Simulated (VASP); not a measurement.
# Sb in VASP: further runs

The runs below take Sb through relaxation of cell and atoms, single point, with PBEsol, LDA, r2SCAN.

All numbers are computed with VASP 6.6.1; they aren't measurements. Logs are shortened: lines on timing, memory, paths and dates and some standing lists are left out, and cuts for length are marked.

## Step 1: The cell of the first run

The cell holds a slab with vacuum, 2 atoms: a = 4.129 Å, b = 4.129 Å, c = 26.855 Å, α = 90.00°, β = 90.00°, γ = 120.00°.

## Step 2: Relaxation of cell and atoms, PBEsol

File INCAR:

```
PREC     = Accurate       # precision mode
ENCUT    = 600            # plane-wave cutoff, eV
EDIFF    = 1E-6           # SCF threshold, eV
ISMEAR   = -1             # smearing method
SIGMA    = 0.02           # smearing width, eV
LREAL    = F              # projectors in reciprocal space
LASPH    = T              # aspherical terms in the spheres
NELM     = 60             # most SCF steps
ALGO     = Normal         # electronic algorithm
ISIF     = 3              # what is computed and relaxed
LWAVE    = F              # write WAVECAR
LCHARG   = F              # write CHGCAR
LDIPOL   = T            
IDIPOL   = 3            
DIPOL    = 0.5 0.5 0.345
GGA      = PS             # functional
IBRION   = 2              # ionic algorithm
NSW      = 80             # ionic steps
EDIFFG   = -0.005         # ionic threshold
```

File KPOINTS:

```
regular mesh
0
Gamma
  6 6 1
```

File POSCAR:

```
Sb
1.0
    4.1292798844      0.0000000000      0.0000000000
   -2.0646399422      3.5760612792      0.0000000000
    0.0000000000      0.0000000000     26.8552477996
Sb
2
Direct
    0.3333333333      0.6666666667      0.3146272447
    0.6666666667      0.3333333333      0.3752797723
```

Potentials or basis: VASP PAW PBE potentials, release 64 (Sb).

Started as:

```sh
cat potpaw_PBE.64/Sb/POTCAR > POTCAR
mpirun -np 1 vasp_std > vasp.out
```

OUTCAR:

```text
PREC = Accurate
   ENCUT = 600
   EDIFF = 1E-6
   ISMEAR = -1
   LREAL = F
   LASPH = T
   NELM = 60
   ISIF = 3
   GGA = PS
   IBRION = 2
   NSW = 80
   EDIFFG = -0.005

 ion  position               nearest neighbor table
   1  0.333  0.667  0.315-   2 2.89   2 2.89   2 2.89
   2  0.667  0.333  0.375-   1 2.89   1 2.89   1 2.89

  LATTYP: Found a hexagonal cell.
 ALAT       =     4.1292798844
 C/A-ratio  =     6.5036152916

  Lattice vectors:

 A1 = (   4.1292798844,   0.0000000000,   0.0000000000)
 A2 = (  -2.0646399422,   3.5760612792,   0.0000000000)
 A3 = (   0.0000000000,   0.0000000000,  26.8552477996)

Analysis of symmetry for initial positions (statically):
=====================================================================
 Subroutine PRICEL returns:
 Original cell was already a primitive cell.

 Routine SETGRP: Setting up the symmetry group for a
 hexagonal supercell.

 Subroutine GETGRP returns: Found 12 space group operations
 (whereof  6 operations were pure point group operations)
 out of a pool of 24 trial point group operations.

The static configuration has the point symmetry C_3v.
 The point group associated with its full space group is D_3d.

Analysis of symmetry for dynamics (positions and initial velocities):
=====================================================================
 Subroutine PRICEL returns:
 Original cell was already a primitive cell.

 Routine SETGRP: Setting up the symmetry group for a
 hexagonal supercell.

 Subroutine GETGRP returns: Found 12 space group operations
 (whereof  6 operations were pure point group operations)
 out of a pool of 24 trial point group operations.

The dynamic configuration has the point symmetry C_3v.
 The point group associated with its full space group is D_3d.

 Subroutine INISYM returns: Found 12 space group operations
 (whereof  6 operations are pure point group operations),
 and found     1 'primitive' translations

----------------------------------------------------------------------------------------

                                     Primitive cell

  volume of cell :     396.5596

  direct lattice vectors                    reciprocal lattice vectors
     4.129279884  0.000000000  0.000000000     0.242172976  0.139818633  0.000000000
    -2.064639942  3.576061279  0.000000000     0.000000000  0.279637266  0.000000000
     0.000000000  0.000000000 26.855247800     0.000000000  0.000000000  0.037236670

  length of vectors
     4.129279884  4.129279884 26.855247800     0.279637266  0.279637266  0.037236670

  position of ions in fractional coordinates (direct lattice)
     0.333333333  0.666666667  0.314627245
     0.666666667  0.333333333  0.375279772

  ion indices of the primitive-cell ions
   primitive index   ion index
                 1           1
                 2           2

----------------------------------------------------------------------------------------

 KPOINTS: regular mesh

Automatic generation of k-mesh.
 Grid dimensions read from file:
 generate k-points for:    6    6    1

 Generating k-lattice:

  Cartesian coordinates                     Fractional coordinates (reciprocal lattice)
     0.040362163  0.023303106  0.000000000     0.166666667  0.000000000  0.000000000
     0.000000000  0.046606211  0.000000000     0.000000000  0.166666667  0.000000000
     0.000000000  0.000000000  0.037236670     0.000000000  0.000000000  1.000000000

  Length of vectors
     0.046606211  0.046606211  0.037236670

  Shift w.r.t. Gamma in fractional coordinates (k-lattice)
     0.000000000  0.000000000  0.000000000

 Subroutine IBZKPT returns following result:
 ===========================================

 Found      7 irreducible k-points:

 Following reciprocal coordinates:
            Coordinates               Weight
  0.000000  0.000000  0.000000      1.000000
  0.166667 -0.000000  0.000000      6.000000
  0.333333  0.000000  0.000000      6.000000
  0.500000  0.000000  0.000000      3.000000
  0.166667  0.166667  0.000000      6.000000
  0.333333  0.166667  0.000000     12.000000
[... 38 lines left out ...]
   LRPA    =     F    only Hartree local field effects (RPA)
 conjugate gradient relaxation of ions
 non-spin polarized calculation
  energy-cutoff  :      600.00
  volume of cell :      396.56
 maximum number of plane-waves:     13301
 NGX is ok and might be reduce to    36
   NGX = 17   NGY = 17   NGZ =107

--------------------------------------- Ionic step        1  -------------------------------------------

 number of electron      10.0000000 magnetization

 Free energy of the ion-electron system (eV)
  ---------------------------------------------------
  ext. energy  EPLUGINS =         0.00000000
  ---------------------------------------------------
  free energy    TOTEN  =        -8.69841955 eV

  energy without entropy =       -8.69841955  energy(sigma->0) =       -8.69841955

------------------------ aborting loop because EDIFF is reached ----------------------------------------

  FORCE on cell =-STRESS in cart. coord.  units (eV):
  Direction    XX          YY          ZZ          XY          YZ          ZX
  --------------------------------------------------------------------------------------
  -------------------------------------------------------------------------------------
  Total       -0.7828120     -0.7828120     -0.2422822      0.0000000      0.0000000      0.0000000
  in kB       -3.1627117     -3.1627117     -0.9788668      0.0000000      0.0000000      0.0000000
  external PRESSURE =      -2.4347634 kB  Pullay stress =       0.0000000 kB
[... 171 lines left out ...]
--------------------------------------- Ionic step        6  -------------------------------------------

 number of electron      10.0000000 magnetization

 dipolmoment           0.000000     -0.000000      0.000000 electrons x Angstroem

 Free energy of the ion-electron system (eV)
  ---------------------------------------------------
  ext. energy  EPLUGINS =         0.00000000
  ---------------------------------------------------
  free energy    TOTEN  =        -8.71237154 eV

  energy without entropy =       -8.71237154  energy(sigma->0) =       -8.71237154

 E-fermi :  -2.5196     XC(G=0):  -2.0428

 val. band max:       -3.0002817801   @ k =   0.0000   0.0000   0.0000
 cond. band min:      -1.8472007364   @ k =   0.3333   0.0000   0.0000
 fundamental gap:      1.1530810437
 Fermi energy:        -2.5196175995

 k-point     1 :       0.0000    0.0000    0.0000
  band No.  band energies     occupation
      1     -14.6056      2.00000
      2      -9.4445      2.00000
      3      -3.7692      2.00000
      4      -3.0003      2.00000
      5      -3.0003      2.00000
      6      -1.3716      0.00000
      7      -0.1837      0.00000
      8      -0.1837      0.00000
      9       1.2852      0.00000
[... 61 lines left out ...]
 k-point     7 :       0.3333    0.3333    0.0000
  band No.  band energies     occupation
      1     -11.6410      2.00000
      2     -11.6410      2.00000
      3      -6.7773      2.00000
      4      -4.9345      2.00000
      5      -4.9345      2.00000
      6      -1.6836      0.00000
      7       0.5502      0.00000
      8       0.5502      0.00000
      9       3.5684      0.00000

------------------------ aborting loop because EDIFF is reached ----------------------------------------

 vacuum level on the upper side and lower side of the slab       (xc-potential included)        -0.007        -0.007

  FORCE on cell =-STRESS in cart. coord.  units (eV):
  Direction    XX          YY          ZZ          XY          YZ          ZX
  --------------------------------------------------------------------------------------
  -------------------------------------------------------------------------------------
  Total        0.0043708      0.0043708     -0.0038554      0.0000000      0.0000000      0.0000000
  in kB        0.0182848      0.0182848     -0.0161287      0.0000000      0.0000000      0.0000000
  external PRESSURE =       0.0068136 kB  Pullay stress =       0.0000000 kB

 VOLUME and BASIS-vectors are now :
 -----------------------------------------------------------------------------
  energy-cutoff  :      600.00
  volume of cell :      382.99
      direct lattice vectors                 reciprocal lattice vectors
     4.052482365 -0.000000000  0.000000000     0.246762332  0.142468299  0.000000000
    -2.026241183  3.509552677  0.000000000    -0.000000000  0.284936598  0.000000000
     0.000000000 -0.000000000 26.928443400    -0.000000000 -0.000000000  0.037135455
[... 8 lines left out ...]
  FREE ENERGIE OF THE ION-ELECTRON SYSTEM (eV)
  ---------------------------------------------------
  free  energy   TOTEN  =        -8.7123715356 eV

  energy  without entropy=       -8.7123715356  energy(sigma->0) =       -8.71237154

 reached required accuracy - stopping structural energy minimisation

 vacuum level on the upper side and lower side of the slab         1.781         1.781
```

It took 7.4 min on 1 thread of Intel Xeon 8259CL, shared host; peak memory 0.64 GiB.

What came out:

```yaml
Free_energy: -8.7124 eV
Relaxed_cell: a = 4.052 Å, b = 4.052 Å, c = 26.928 Å, α = 90.00°, β = 90.00°, γ = 120.00°
Space_group_after_relaxing_to_0.1_Å: P-3m1 (No. 164)
Energy_gained_by_relaxing: 7.0 meV/atom
Ionic_steps: 6
Band_gap_on_the_k_mesh: 1.15 eV (least direct gap 1.63 eV)
```

The path:
```tsv
step	energy change (eV)	largest force (eV/Å)	pressure (GPa)	volume (Å³)
1	0.0000	0.1475	-0.24	396.56
2	-0.0077	0.3516	0.16	379.49
3	-0.0110	0.1691	0.01	385.35
4	-0.0138	0.0355	0.01	383.47
5	-0.0139	0.0142	0.00	382.79
6	-0.0140	0.0009	0.00	382.99
```

Final structure:
```cif
data_structure
_symmetry_space_group_name_H-M 'P 1'
_symmetry_Int_Tables_number 1
_cell_length_a 4.0525
_cell_length_b 4.0525
_cell_length_c 26.9284
_cell_angle_alpha 90.000
_cell_angle_beta 90.000
_cell_angle_gamma 120.000
_cell_volume 382.99
loop_
_atom_site_label
_atom_site_type_symbol
_atom_site_fract_x
_atom_site_fract_y
_atom_site_fract_z
_atom_site_occupancy
Sb1 Sb 0.33333 0.66667 0.31449 1
Sb2 Sb 0.66667 0.33333 0.37542 1
```

Levels at points of the mesh, in eV from the valence-band top:
```csv
k point,band 1,band 2,band 3,band 4,band 5,band 6,band 7,band 8,band 9
"(0.00, 0.00, 0.00)",-11.61,-6.44,-0.77,0.00,0.00,1.63,2.82,2.82,4.29
"(0.50, 0.00, 0.00)",-9.57,-7.94,-3.14,-1.65,-1.62,1.53,2.32,3.57,4.95
```

Caveat: the PAW data sets were made with another functional, which shifts forces and pressure a little; spin-orbit coupling is left out, which moves the levels of the heavy elements.

## Step 3: Relaxation of cell and atoms, LDA

File INCAR:

```
SYSTEM = Sb
ALGO = Normal
DIPOL = 0.5 0.5 0.345
EDIFF = 1E-6
EDIFFG = -0.005
ENCUT = 600
IBRION = 2
IDIPOL = 3
ISIF = 3
ISMEAR = -1
LASPH = .TRUE.
LCHARG = .FALSE.
LDIPOL = .TRUE.
LREAL = .FALSE.
LWAVE = .FALSE.
NELM = 100
NSW = 80
PREC = Accurate
SIGMA = 0.02
```

File KPOINTS:

```
k-points
0
G
  6 6 1
  0 0 0
```

POSCAR is that of step 2.

Potentials or basis: VASP PAW LDA potentials, release 64 (Sb).

Started as:

```sh
cat potpaw_LDA.64/Sb/POTCAR > POTCAR
mpirun -np 1 vasp_std > vasp.out
```

It took 6 min on 1 thread of Intel Xeon 8259CL, shared host; peak memory 0.45 GiB.

The run converged. Its results:

| Item | Value |
| --- | --- |
| Free energy | -9.1071 eV |
| Relaxed cell | a = 4.018 Å, b = 4.018 Å, c = 26.877 Å, α = 90.00°, β = 90.00°, γ = 120.00° |
| Space group after relaxing (to 0.1 Å) | P-3m1 (No. 164) |
| Energy gained by relaxing | 17.0 meV/atom |
| Ionic steps | 5 |
| Band gap on the k mesh | 1.10 eV (least direct gap 1.65 eV) |

The path:
```csv
step,energy change (eV),largest force (eV/Å),pressure (GPa),volume (Å³)
1,0.0000,0.3290,-0.41,396.56
2,-0.0142,0.6372,0.33,368.26
3,-0.0284,0.2144,-0.01,379.51
4,-0.0337,0.0557,0.00,376.75
5,-0.0340,0.0002,0.00,375.79
```

Final structure:
```
CELL_PARAMETERS angstrom
4.01808 0.00000 0.00000
-2.00904 3.47976 0.00000
0.00000 0.00000 26.87670
ATOMIC_POSITIONS crystal
Sb 0.33333 0.66667 0.31457
Sb 0.66667 0.33333 0.37534
```

Levels at points of the mesh, in eV from the valence-band top:
```tsv
k point	band 2	band 3	band 4	band 5	band 6	band 7	band 8	band 9
(0.00, 0.00, 0.00)	-6.52	-0.85	0.00	0.00	1.65	2.84	2.84	4.31
(0.50, 0.00, 0.00)	-8.03	-3.20	-1.70	-1.68	1.51	2.27	3.58	4.88
```

Caveat: spin-orbit coupling is left out, which moves the levels of the heavy elements.

## Step 4: Single point, r2SCAN

This run uses another cell than the first one.

File POSCAR:

```
Sb
1.0
    4.1051830053      0.0000000000      0.0000000000
   -2.0525915027      3.5551927698      0.0000000000
    0.0000000000      0.0000000000     26.8552477996
Sb
2
Direct
    0.3333333333      0.6666666667      0.3149797942
    0.6666666667      0.3333333333      0.3749272228
```

File INCAR.step1:

```
  ALGO = Normal
  DIPOL = 0.5 0.5 0.345
  EDIFF = 1E-4
  ENCUT = 520
  GGA = PE
  IDIPOL = 3
  ISMEAR = 0
  LASPH = T
  LCHARG = F
  LDIPOL = T
  LREAL = F
  LWAVE = T
  NBANDS = 12
  NELM = 80
  PREC = Accurate
  SIGMA = 0.01
```

File INCAR.step2:

```
  ALGO = Normal
  DIPOL = 0.5 0.5 0.345
  EDIFF = 1E-6
  ENCUT = 520
  IDIPOL = 3
  ISIF = 2
  ISMEAR = 0
  ISTART = 1
  LASPH = T
  LCHARG = F
  LDIPOL = T
  LMIXTAU = T
  LREAL = F
  LWAVE = F
  METAGGA = R2SCAN
  NBANDS = 12
  NELM = 80
  PREC = Accurate
  SIGMA = 0.01
```

File KPOINTS:

```
k-points
0
Gamma
  12 12 1
```

Potentials or basis: VASP PAW PBE potentials, release 64 (Sb).

Started as:

```sh
cat potpaw_PBE.64/Sb/POTCAR > POTCAR
cp INCAR.step1 INCAR
mpirun -np 1 vasp_std > vasp.out
cp INCAR.step2 INCAR
mpirun -np 1 vasp_std > vasp.out
```

Run time: 14 min. Hardware: 1 thread of Intel Xeon 8259CL, shared host; peak memory 0.54 GiB.

It converged, with:

| Quantity | Value |
| --- | --- |
| Free energy | -51.2275 eV |
| Largest force | 0.122 eV/Å |
| Band gap on the k mesh | 1.62 eV (least direct gap 2.00 eV) |

Forces on the atoms (eV/Å):
```
Sb   0.000  0.000 -0.122
Sb   0.000  0.000  0.122
```

Levels at points of the mesh, in eV from the valence-band top:
```tsv
k point	band 1	band 2	band 3	band 4	band 5	band 6	band 7	band 8	band 9	band 10
(0.00, 0.00, 0.00)	-11.78	-6.29	-0.44	0.00	0.00	2.00	3.07	3.07	5.02	5.17
(0.50, 0.00, 0.00)	-9.71	-7.98	-2.95	-1.65	-1.38	1.95	2.89	3.98	5.71	7.71
```

Caveat: the PAW data sets were made with another functional, which shifts forces and pressure a little; spin-orbit coupling is left out, which moves the levels of the heavy elements.

## Step 5: Relaxation of cell and atoms, r2SCAN

File POSCAR:

```
Sb
1.0
    4.1292798844      0.0000000000      0.0000000000
   -2.0646399422      3.5760612792      0.0000000000
    0.0000000000      0.0000000000     26.8552477996
Sb
2
Direct
    0.3333333333      0.6666666667      0.3146272447
    0.6666666667      0.3333333333      0.3752797723
```

File INCAR.step1:

```
SYSTEM = Sb
ALGO     = Normal         ! electronic algorithm
DIPOL    = 0.5 0.5 0.345
EDIFF    = 1E-4           ! SCF threshold, eV
ENCUT    = 600            ! plane-wave cutoff, eV
GGA      = PE             ! functional
IDIPOL   = 3            
ISMEAR   = -1             ! smearing method
LASPH    = .TRUE.         ! aspherical terms in the spheres
LCHARG   = .FALSE.        ! write CHGCAR
LDIPOL   = .TRUE.       
LREAL    = .FALSE.        ! projectors in reciprocal space
LWAVE    = .TRUE.         ! write WAVECAR
NELM     = 100            ! most SCF steps
PREC     = Accurate       ! precision mode
SIGMA    = 0.02           ! smearing width, eV
```

File INCAR.step2:

```
SYSTEM = Sb
ALGO     = Normal         ! electronic algorithm
DIPOL    = 0.5 0.5 0.345
EDIFF    = 1E-7           ! SCF threshold, eV
EDIFFG   = -0.005         ! ionic threshold
ENCUT    = 600            ! plane-wave cutoff, eV
IBRION   = 2              ! ionic algorithm
IDIPOL   = 3            
ISIF     = 3              ! what is computed and relaxed
ISMEAR   = -1             ! smearing method
ISTART   = 1            
LASPH    = .TRUE.         ! aspherical terms in the spheres
LCHARG   = .FALSE.        ! write CHGCAR
LDIPOL   = .TRUE.       
LMIXTAU  = .TRUE.       
LREAL    = .FALSE.        ! projectors in reciprocal space
LWAVE    = .FALSE.        ! write WAVECAR
METAGGA  = R2SCAN         ! meta-GGA
NELM     = 100            ! most SCF steps
NSW      = 80             ! ionic steps
PREC     = Accurate       ! precision mode
SIGMA    = 0.02           ! smearing width, eV
```

File KPOINTS:

```
k-points
0
G
  6 6 1
  0 0 0
```

Started as:

```sh
cat potpaw_PBE.64/Sb/POTCAR > POTCAR
cp INCAR.step1 INCAR
mpirun -np 1 vasp_std > vasp.out
cp INCAR.step2 INCAR
mpirun -np 1 vasp_std > vasp.out
```

Run time: 53 min. Hardware: 1 thread of Intel Xeon 8259CL, shared host; peak memory 0.76 GiB.

Results (log left out):

* Free energy: -51.2118 eV
* Relaxed cell: a = 4.103 Å, b = 4.103 Å, c = 26.804 Å, α = 90.00°, β = 90.00°, γ = 120.00°
* Space group after relaxing (to 0.1 Å): P-3m1 (No. 164)
* Energy gained by relaxing: 1.5 meV/atom
* Ionic steps: 6
* Band gap on the k mesh: 1.58 eV (least direct gap 2.00 eV)

Step by step:
```csv
step,energy change (eV),largest force (eV/Å),pressure (GPa),volume (Å³)
1,0.0000,0.1554,-0.13,396.56
2,-0.0006,0.2104,0.12,387.12
3,-0.0028,0.0354,0.00,391.51
4,-0.0028,0.0315,-0.01,391.61
5,-0.0030,0.0076,0.00,391.03
6,-0.0030,0.0007,0.00,390.84
```

Final structure:
```yaml
crystal:
  lattice:
    - [4.10326, 0.00000, 0.00000]
    - [-2.05163, 3.55352, 0.00000]
    - [0.00000, 0.00000, 26.80443]
  atoms:
    - { symbol: Sb, position: [0.33333, 0.66667, 0.31471] }
    - { symbol: Sb, position: [0.66667, 0.33333, 0.37520] }
```

Levels at points of the mesh, in eV from the valence-band top:
```csv
k point,band 2,band 3,band 4,band 5,band 6,band 7,band 8,band 9
"(0.00, 0.00, 0.00)",-6.35,-0.51,0.00,0.00,2.00,3.04,3.04,4.97
"(0.50, 0.00, 0.00)",-8.00,-2.99,-1.65,-1.43,1.93,2.82,3.92,5.65
```

Caveat: the PAW data sets were made with another functional, which shifts forces and pressure a little; spin-orbit coupling is left out, which moves the levels of the heavy elements.

## Step 6: Summary

```tsv
task	level	potentials or basis	cell	k mesh	cutoff (eV)	smearing	gap on the mesh (eV)	relaxed volume (Å³/atom)
relaxation of cell and atoms	PBEsol	VASP PAW PBE potentials, release 64 (Sb)	relaxed from a = 4.129, b = 4.129, c = 26.855 Å, angles 90.0, 90.0, 120.0°, 2 atoms, atomic positions A	6 × 6 × 1	600	fermi-dirac 0.02 eV	1.15	191.49
relaxation of cell and atoms	LDA	VASP PAW LDA potentials, release 64 (Sb)	relaxed from a = 4.129, b = 4.129, c = 26.855 Å, angles 90.0, 90.0, 120.0°, 2 atoms, atomic positions A	6 × 6 × 1	600	fermi-dirac 0.02 eV	1.10	187.89
single point	r2SCAN	VASP PAW PBE potentials, release 64 (Sb)	a = 4.105, b = 4.105, c = 26.855 Å, angles 90.0, 90.0, 120.0°, 2 atoms, atomic positions B	12 × 12 × 1	520	gaussian 0.01 eV	1.62	-
relaxation of cell and atoms	r2SCAN	VASP PAW PBE potentials, release 64 (Sb)	relaxed from a = 4.129, b = 4.129, c = 26.855 Å, angles 90.0, 90.0, 120.0°, 2 atoms, atomic positions A	6 × 6 × 1	600	fermi-dirac 0.02 eV	1.58	195.42
```

Alike in all rows: no spin polarisation.

Caveats: spin-orbit coupling is left out, which moves the levels of the heavy elements; the PAW data sets were made with another functional, which shifts forces and pressure a little (at least some runs).

Total energies depend on the potentials used, so only differences within one code and one set of settings carry meaning.

A closer look at the VASP input:

A setting needs another look in some of the VASP runs behind these results. ISIF = 3 relaxes the whole cell, including the vector across the vacuum. That length has no physical value to relax to, so the relaxed volume means nothing, and if the vacuum shrinks the periodic images begin to interact. Only the in-plane vectors should relax.

Each run in the table below was done again with the change shown and all else as before. No other runs are compared here.

| run | change | quantity | first run | second run |
| --- | --- | --- | --- | --- |
| Sb, PBEsol, 6×6×1 mesh | third vector fixed | length of the vector across the vacuum (Å) | 26.928 | 26.855 |
| Sb, r2SCAN, 6×6×1 mesh | third vector fixed | length of the vector across the vacuum (Å) | 26.804 | 26.855 |
| Sb, LDA, 6×6×1 mesh | third vector fixed | length of the vector across the vacuum (Å) | 26.877 | 26.855 |

The first runs' lengths across the vacuum, and their volumes, are artefacts of the relaxation.

All runs used VASP 6.6.1, the later ones in a build with local bug fixes that don't change this comparison. The second runs took 147 s to 34 min each on one core of an Intel Xeon, on a shared host.
